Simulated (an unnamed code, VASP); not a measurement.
# Si2HCl (H-SiSi-Cl chair bilayer, AA): VASP beside the unnamed code, part 2 of 2

Aim: how closely do two programs agree when they are given the same cell, functional and k mesh? Of the first pair: The structure shown is the start of the unnamed-code relaxation below; VASP solves that cell, so the two are compared at the walk's first step.

VASP 6.6.1 and the unnamed code.

So far: The structure; the unnamed code: relaxation, r2SCAN with D4.

### Step 3. VASP: single point, r2SCAN with D4, start cell, pair 1

Level of this step: r2SCAN with D4; plane waves and PAW (Cl, Si, H) (VASP).

The same cell, functional, mesh and smearing now go to VASP, with its own data sets.

Lines of VASP's logs that name or quote its potential files are left out.

File INCAR:

```
SYSTEM = Si2HCl
PREC = Accurate
ENCUT = 440
EDIFF = 1E-06
NELM = 300
ISMEAR = -1
SIGMA = 0.05
LREAL = .FALSE.
ALGO = Normal
METAGGA = R2SCAN
IVDW = 13
VDW_S6 = 1
VDW_S8 = 0.6018749
VDW_A1 = 0.51559235
VDW_A2 = 5.77342911
LASPH = .TRUE.
NBANDS = 24
LORBIT = 11
LWAVE = .FALSE.
LCHARG = .FALSE.
ISIF = 2
LDIPOL = .TRUE.
IDIPOL = 3
DIPOL = 0.5 0.5 0.503
LVHAR = .TRUE.
GGA_COMPAT = .FALSE.
EFERMI = MIDGAP
NELMDL = -8
LMIXTAU = .TRUE.
KPAR = 2
AMIX = 0.1
BMIX = 1E-04
```

File POSCAR:

```
Si2HCl
1.0
    3.6630000000      0.0000000000      0.0000000000
   -1.8315000000      3.1722510000      0.0000000000
    0.0000000000      0.0000000000     53.5800000000
Cl Si H
2 4 2
Direct
    0.6666666667      0.3333333333      0.3947368421
    0.6666666667      0.3333333333      0.5251959686
    0.6666666667      0.3333333333      0.4344904815
    0.3333333333      0.6666666667      0.4483016051
    0.6666666667      0.3333333333      0.5649496081
    0.3333333333      0.6666666667      0.5787607316
    0.3333333333      0.6666666667      0.4748040314
    0.3333333333      0.6666666667      0.6052631579
```

File KPOINTS:

```
Automatic mesh
0
Gamma
12 12 1
0 0 0
```

The projector-augmented-wave data sets are Cl, Si and H (PBE family, release 64).

Started as:

```sh
> mpirun -np 2 vasp_std
```

Numbers of over 12 decimals in the logs are rounded to 6 here.

The log of the run:

```text
[banner, memory and clock lines left out]
running    2 mpi-ranks, on    1 nodes
 distrk:  each k-point on    1 cores,    2 groups
 distr:  one band on    1 cores,    1 groups

 POSCAR found type information on POSCAR ClSiH
 POSCAR found :  3 types and       8 ions
|                                                                             |
|               ----> ADVICE to this user running VASP <----                  |
|                                                                             |
|     You enforced a specific xc type in the INCAR file but a different       |
|     [... a line on the potential file left out ...]
|     I HOPE YOU KNOW WHAT YOU ARE DOING!                                     |
|                                                                             |

 LDA part: xc-table for (None), standard interpolation
|                                                                             |
|           W    W    AA    RRRRR   N    N  II  N    N   GGGG   !!!           |
|           W    W   A  A   R    R  NN   N  II  NN   N  G    G  !!!           |
|           W    W  A    A  R    R  N N  N  II  N N  N  G       !!!           |
|           W WW W  AAAAAA  RRRRR   N  N N  II  N  N N  G  GGG   !            |
|           WW  WW  A    A  R   R   N   NN  II  N   NN  G    G                |
|           W    W  A    A  R    R  N    N  II  N    N   GGGG   !!!           |
|                                                                             |
|     One of the lattice vectors is very long (>50 A), but AMIN is rather     |
|     large. This can spoil convergence since charge sloshing might occur     |
|     along the long lattice vector. If problems with convergence are         |
|     observed, try to decrease AMIN to a smaller value (e.g. 0.01).          |
|     Note: This warning only applies if the self-consistency cycle is        |
|     used.                                                                   |
|                                                                             |

 POSCAR, INCAR and KPOINTS ok, starting setup
 FFT: planning ... GRIDC
 FFT: planning ... GRID_SOFT
 FFT: planning ... GRID
 WAVECAR not read
 entering main loop
       N       E                     dE             d eps       ncg     rms          rms(c)
DAV:   1     0.209876757876E+03    0.20988E+03   -0.88614E+03   976   0.798E+02
DAV:   2    -0.217938108162E+02   -0.23167E+03   -0.22084E+03  1432   0.170E+02
DAV:   3    -0.619026951271E+02   -0.40109E+02   -0.39451E+02  1144   0.764E+01
DAV:   4    -0.633380594347E+02   -0.14354E+01   -0.14313E+01  1144   0.187E+01
DAV:   5    -0.633772387907E+02   -0.39179E-01   -0.39157E-01  1264   0.324E+00
DAV:   6    -0.633787446228E+02   -0.15058E-02   -0.15057E-02  1296   0.628E-01
DAV:   7    -0.633787817022E+02   -0.37079E-04   -0.37079E-04  1312   0.760E-02
DAV:   8    -0.633787827983E+02   -0.10960E-05   -0.10960E-05  1176   0.131E-02    0.138E+01
DAV:   9    -0.587870173665E+02    0.45918E+01   -0.20523E-01  1080   0.347E+00    0.125E+01
DAV:  10    -0.440533801029E+02    0.14734E+02   -0.42169E+00  1208   0.117E+01    0.435E+00
DAV:  11    -0.454217817581E+02   -0.13684E+01   -0.57284E-01  1208   0.461E+00    0.309E+00
DAV:  12    -0.491712022836E+02   -0.37494E+01   -0.33405E-01  1200   0.313E+00    0.286E+00
DAV:  13    -0.513282948564E+02   -0.21571E+01   -0.10208E-01  1240   0.174E+00    0.256E+00
DAV:  14    -0.560400900048E+02   -0.47118E+01   -0.64277E-01  1128   0.494E+00    0.177E+00
[...]
DAV:  23    -0.563313415690E+02   -0.73934E-03   -0.38230E-04  1072   0.161E-01    0.101E-01
DAV:  24    -0.563318202067E+02   -0.47864E-03   -0.95622E-04   976   0.249E-01    0.658E-02
DAV:  25    -0.563317802498E+02    0.39957E-04   -0.26931E-05  1320   0.353E-02    0.580E-02
DAV:  26    -0.563317853603E+02   -0.51105E-05   -0.41896E-06  1088   0.124E-02    0.562E-02
DAV:  27    -0.563317690459E+02    0.16314E-04   -0.60765E-06  1104   0.210E-02    0.517E-02
DAV:  28    -0.563317966733E+02   -0.27627E-04   -0.58184E-05   952   0.658E-02    0.429E-02
DAV:  29    -0.563317918514E+02    0.48219E-05   -0.22798E-05  1040   0.392E-02    0.278E-02
DAV:  30    -0.563317917938E+02    0.57618E-07   -0.71918E-06  1096   0.159E-02
   1 F= -.56818173E+02 E0= -.56817958E+02  d E =-.430259E-03
```

From OUTCAR (step 3):

```text
ion  position               nearest neighbor table
   1  0.667  0.333  0.395-   3 2.13
   2  0.667  0.333  0.525-   5 2.13
   3  0.667  0.333  0.434-   1 2.13   4 2.24   4 2.24   4 2.24
   4  0.333  0.667  0.448-   7 1.42   3 2.24   3 2.24   3 2.24
   5  0.667  0.333  0.565-   2 2.13   6 2.24   6 2.24   6 2.24
   6  0.333  0.667  0.579-   8 1.42   5 2.24   5 2.24   5 2.24
   7  0.333  0.667  0.475-   4 1.42
   8  0.333  0.667  0.605-   6 1.42

  LATTYP: Found a hexagonal cell.
 ALAT       =     3.6630000000
 C/A-ratio  =    14.6273546274

 Subroutine GETGRP returns: Found  6 space group operations
 (whereof  6 operations were pure point group operations)

The static configuration has the point symmetry C_3v.

 Found     19 irreducible k-points:

   k-points           NKPTS =     19   k-points in BZ     NKDIM =     19   number of bands    NBANDS=     24

   dimension x,y,z NGX =    28 NGY =   28 NGZ =  378
   dimension x,y,z NGXF=    56 NGYF=   56 NGZF=  756

   ENCUT  =  440.0 eV  32.34 Ry    5.69 a.u.   6.26  6.26 91.64*2*pi/ulx,y,z

   NELECT =      32.0000    total number of electrons

 k-points in reciprocal lattice and weights: Automatic mesh
   0.00000000  0.00000000  0.00000000       0.007
   0.08333333 -0.00000000  0.00000000       0.042
   0.16666667 -0.00000000  0.00000000       0.042
   0.25000000 -0.00000000  0.00000000       0.042
   0.33333333 -0.00000000  0.00000000       0.042
   0.41666667 -0.00000000  0.00000000       0.042
   0.50000000 -0.00000000  0.00000000       0.021
   0.08333333  0.08333333  0.00000000       0.042
   0.16666667  0.08333333  0.00000000       0.083
[...]
0.33333333  0.25000000  0.00000000       0.083
   0.33333333  0.33333333  0.00000000       0.014

 dipolmoment           0.000000      0.000000     -0.213541 electrons x Angstroem

 average (electrostatic) potential at core
       1-101.0323       2-102.6976       3 -94.5936       4 -93.8913       5 -96.2420
       6 -95.5461       7 -41.6007       8 -43.2640

 E-fermi :  -2.4121

 k-point     1 :       0.0000    0.0000    0.0000
  band No.  band energies     occupation
    ...
     12      -4.6658      2.00000
     13      -4.2499      2.00000
     14      -4.2499      2.00000
     15      -2.5963      1.95104
     16      -2.5963      1.95104
     17      -2.1125      0.00499
     18      -0.4499      0.00000
     19      -0.1600      0.00000
     20      -0.1600      0.00000
     21       0.2529      0.00000
    ...

 k-point     2 :       0.0833   -0.0000    0.0000
  band No.  band energies     occupation
    ...
     12      -4.8214      2.00000
     13      -4.7202      2.00000
     14      -4.4163      2.00000
     15      -3.1680      2.00000
     16      -2.7624      1.99819
     17      -1.8442      0.00002
     18      -0.2741      0.00000
     19      -0.1646      0.00000
     20       0.2010      0.00000
     21       0.4259      0.00000
    ...

 k-point     3 :       0.1667   -0.0000    0.0000
  band No.  band energies     occupation
    ...
     12      -5.5624      2.00000
     13      -4.8695      2.00000
     14      -4.7712      2.00000
     15      -4.1091      2.00000
     16      -3.1165      2.00000
     17      -1.6521      0.00000
     18      -0.4466      0.00000
     19       0.0121      0.00000
     20       0.7642      0.00000
     21       0.9170      0.00000
    ...

  DFT-D4 for vdW energy calculation

  Edisp (eV):   -0.48638

  Total       9.04746     9.04746    -0.23288    -0.00000     0.00000     0.00000
  in kB      23.28254    23.28254    -0.59929    -0.00000     0.00000     0.00000
  external pressure =       15.32 kB  Pullay stress =        0.00 kB

  energy-cutoff  :      440.00
  volume of cell :      622.60
      direct lattice vectors                 reciprocal lattice vectors
     3.663000000  0.000000000  0.000000000     0.273000273  0.157616784  0.000000000
    -1.831500000  3.172251000  0.000000000     0.000000000  0.315233568  0.000000000
     0.000000000  0.000000000 53.580000000     0.000000000  0.000000000  0.018663680

 POSITION                                       TOTAL-FORCE (eV/Angst)
 -----------------------------------------------------------------------------------
      1.83150      1.05742     21.15000         0.000000      0.000000      1.233539
      1.83150      1.05742     28.14000         0.000000     -0.000000      1.181075
      1.83150      1.05742     23.28000        -0.000000      0.000000     -1.986462
     -0.00000      2.11483     24.02000        -0.000000      0.000000     -0.694035
      1.83150      1.05742     30.27000         0.000000      0.000000     -1.985238
     -0.00000      2.11483     31.01000         0.000000      0.000000     -0.717814
     -0.00000      2.11483     25.44000        -0.000000      0.000000      1.493709
     -0.00000      2.11483     32.43000         0.000000      0.000000      1.475226
 -----------------------------------------------------------------------------------
    total drift:                                0.000000     -0.000001     -0.007175

  FREE ENERGIE OF THE ION-ELECTRON SYSTEM (eV)
  ---------------------------------------------------
  free  energy   TOTEN  =       -56.8181734103 eV

  energy  without entropy=      -56.8177431510  energy(sigma->0) =      -56.81795828

 vacuum level on the upper side and lower side of the slab         0.337         3.663

 total charge
# of ion       s       p       d       tot
------------------------------------------
    1        1.613   3.530   0.000   5.143
    2        1.614   3.528   0.000   5.142
    3        0.738   0.988   0.000   1.726
    4        0.754   1.110   0.000   1.864
    5        0.738   0.988   0.000   1.726
    6        0.753   1.110   0.000   1.864
    7        0.597   0.018   0.000   0.615
    8        0.598   0.018   0.000   0.616
--------------------------------------------------
tot          7.405  11.291   0.000  18.696

[... 3 further parts left out ...]
```

### Step 4. Differences

Known differences besides the potentials themselves: VASP keeps PBE cores, the unnamed code makes them for the functional; the unnamed code cuts the interaction across the vacuum, VASP repeats the sheet with a dipole correction (LDIPOL); the cutoff is 500 eV in the unnamed code and 440 eV in VASP. Total energies have different zeros and are not compared.

Forces (eV/Å; atoms numbered as in POSCAR):

| atom | unnamed code x, y, z | VASP x, y, z |
| --- | --- | --- |
| Cl1 | 0.000, 0.000, 1.190 | 0.000, 0.000, 1.234 |
| Cl2 | 0.000, 0.000, 1.139 | 0.000, 0.000, 1.181 |
| Si3 | 0.000, 0.000, -1.967 | 0.000, 0.000, -1.986 |
| Si4 | 0.000, 0.000, -0.694 | 0.000, 0.000, -0.694 |
| Si5 | 0.000, 0.000, -1.969 | 0.000, 0.000, -1.985 |
| Si6 | 0.000, 0.000, -0.721 | 0.000, 0.000, -0.718 |
| H7 | 0.000, 0.000, 1.520 | 0.000, 0.000, 1.494 |
| H8 | 0.000, 0.000, 1.502 | 0.000, 0.000, 1.475 |

The forces differ by 16 meV/Å r.m.s., which is 1.9 % of the r.m.s. force of 0.822 eV/Å (both taken over all components). VASP's last cycles still show a density residual of 3e-03, so its state may not be settled. Where the cell holds vacuum, a pressure given here is an average over it and none of the material.

### Step 5. The unnamed code: relaxation, r2SCAN with D4

This run makes the geometry at which the two programs are then compared.

The structure compared here is the end of the unnamed-code relaxation.

This is the run of step 2 again, met here at its other cell.

### Step 6. VASP: single point, r2SCAN with D4, relaxed cell, pair 2

The same cell, functional, mesh and smearing now go to VASP, with its own data sets.

INCAR is that of step 3.

File POSCAR:

```
Si2HCl
1.0
    3.8710426260      0.0000000000      0.0000000000
   -1.9355213130      3.3524212532      0.0000000000
    0.0000000000      0.0000000000     53.5799999988
Cl Si H
2 4 2
Direct
    0.6666666667      0.3333333333      0.3999449190
    0.6666666667      0.3333333333      0.5214198552
    0.6666666667      0.3333333333      0.4384085732
    0.3333333333      0.6666666667      0.4520249263
    0.6666666667      0.3333333333      0.5598873143
    0.3333333333      0.6666666667      0.5735112997
    0.3333333333      0.6666666667      0.4798930120
    0.3333333333      0.6666666667      0.6014125266
```

KPOINTS is that of step 3.

Started as:

```sh
> mpirun -np 2 vasp_std
```

The log of the run:

```text
[banner, memory and clock lines left out]
running    2 mpi-ranks, on    1 nodes
[...]
[... a notice as in an earlier step ...]

 LDA part: xc-table for (None), standard interpolation
 [... a notice as in an earlier step ...]

 POSCAR, INCAR and KPOINTS ok, starting setup
[...]
entering main loop
       N       E                     dE             d eps       ncg     rms          rms(c)
DAV:   1     0.204820883968E+03    0.20482E+03   -0.85730E+03   960   0.783E+02
DAV:   2    -0.215702833204E+02   -0.22639E+03   -0.21684E+03  1488   0.166E+02
DAV:   3    -0.623201258297E+02   -0.40750E+02   -0.40159E+02  1144   0.766E+01
DAV:   4    -0.638644132029E+02   -0.15443E+01   -0.15390E+01  1176   0.193E+01
[...]
DAV:  33    -0.570371109995E+02    0.89177E-05   -0.18566E-05   944   0.345E-02    0.270E-02
DAV:  34    -0.570371167662E+02   -0.57666E-05   -0.58054E-06   936   0.199E-02    0.286E-02
DAV:  35    -0.570371172925E+02   -0.52631E-06   -0.10980E-06   792   0.728E-03
   1 F= -.57492817E+02 E0= -.57492814E+02  d E =-.549693E-05
```

Hardware: 2 MPI ranks of Intel Xeon 6975P-C (Granite Rapids), shared host.

Parts of OUTCAR (step 6):

```text
  Edisp (eV):   -0.45570

  Total      -0.31498    -0.31498    -0.48961    -0.00000     0.00000    -0.00000
  in kB      -0.72579    -0.72579    -1.12816    -0.00000     0.00000    -0.00000
  external pressure =       -0.86 kB  Pullay stress =        0.00 kB

 POSITION                                       TOTAL-FORCE (eV/Angst)
 -----------------------------------------------------------------------------------
      1.93552      1.11747     21.42905        -0.000000      0.000000      0.056843
      1.93552      1.11747     27.93768        -0.000000     -0.000000      0.057632
      1.93552      1.11747     23.48993        -0.000000      0.000000     -0.039813
     -0.00000      2.23495     24.21950        -0.000000      0.000000      0.005727
      1.93552      1.11747     29.99876        -0.000000      0.000000     -0.040449
     -0.00000      2.23495     30.72874        -0.000000     -0.000000      0.006657
     -0.00000      2.23495     25.71267         0.000000     -0.000000     -0.023331
     -0.00000      2.23495     32.22368        -0.000000      0.000000     -0.023266
 -----------------------------------------------------------------------------------
    total drift:                               -0.000003      0.000004      0.002765

  FREE ENERGIE OF THE ION-ELECTRON SYSTEM (eV)
  ---------------------------------------------------
  free  energy   TOTEN  =       -57.4928170661 eV

  energy  without entropy=      -57.4928115692  energy(sigma->0) =      -57.49281432

[... 1 part as in an earlier step ...]

[... 2 further parts left out ...]
[key lines of the parts left out:]
E-fermi :  -2.7347
```

### Step 7. Differences

Both answers:

| quantity | unnamed code | VASP | difference |
| --- | --- | --- | --- |
| gap on the k mesh (eV) | 0.903 | 0.927 | -0.024 |

Forces (eV/Å; atoms numbered as in POSCAR):

| atom | unnamed code x, y, z | VASP x, y, z |
| --- | --- | --- |
| Cl1 | 0.000, 0.000, 0.000 | 0.000, 0.000, 0.057 |
| Cl2 | 0.000, 0.000, 0.000 | 0.000, 0.000, 0.058 |
| Si3 | 0.000, 0.000, 0.001 | 0.000, 0.000, -0.040 |
| Si4 | 0.000, 0.000, 0.000 | 0.000, 0.000, 0.006 |
| Si5 | 0.000, 0.000, 0.001 | 0.000, 0.000, -0.040 |
| Si6 | 0.000, 0.000, 0.000 | 0.000, 0.000, 0.007 |
| H7 | 0.000, 0.000, -0.001 | 0.000, 0.000, -0.023 |
| H8 | 0.000, 0.000, -0.001 | 0.000, 0.000, -0.023 |

The forces differ by 21 meV/Å r.m.s., where the r.m.s. force is 0.000 eV/Å in the unnamed code and 0.021 eV/Å in VASP: the atoms lie near their places of rest in the unnamed code, so a percentage would say little (all taken over all components). A gap on the mesh is an upper bound, since the band edges may lie between its points. VASP's last cycles still show a density residual of 3e-03, so its state may not be settled. Where the cell holds vacuum, a pressure given here is an average over it and none of the material.

### Step 8. What came out

```
r.m.s. force difference (single point, r2SCAN with D4, start cell, pair 1)   : 1.9 % of the r.m.s. force
r.m.s. force difference (single point, r2SCAN with D4, relaxed cell, pair 2) : 21 meV/Å
```

In words: The r.m.s. force difference is 21 meV/Å (single point, r2SCAN with D4, relaxed cell, pair 2), beyond the 12 meV/Å picked in this series as the mark of a large difference. What causes the difference of the single point, r2SCAN with D4, relaxed cell, pair 2 pair stays open here. VASP runs on this material, other cells and data sets included, that failed, at least at their first try: single point, r2SCAN (not converged). How closely two codes agree says nothing of how well the functional describes the real material.

[Lines on the potential files, build, host, timing and source positions are cut from VASP's logs without a mark.]

[Logs are printed without paths, hosts, clocks, repeated set-up lines and the standing remarks that a program may print on its own settings, such as how far it seeks lower states.]

[Hosts, paths, dates, database ids (printed as entryN), source tags and the programs' standing remarks are cut or masked in the printed files.]

[VASP runs that did not converge can be left out without a line of their own.]
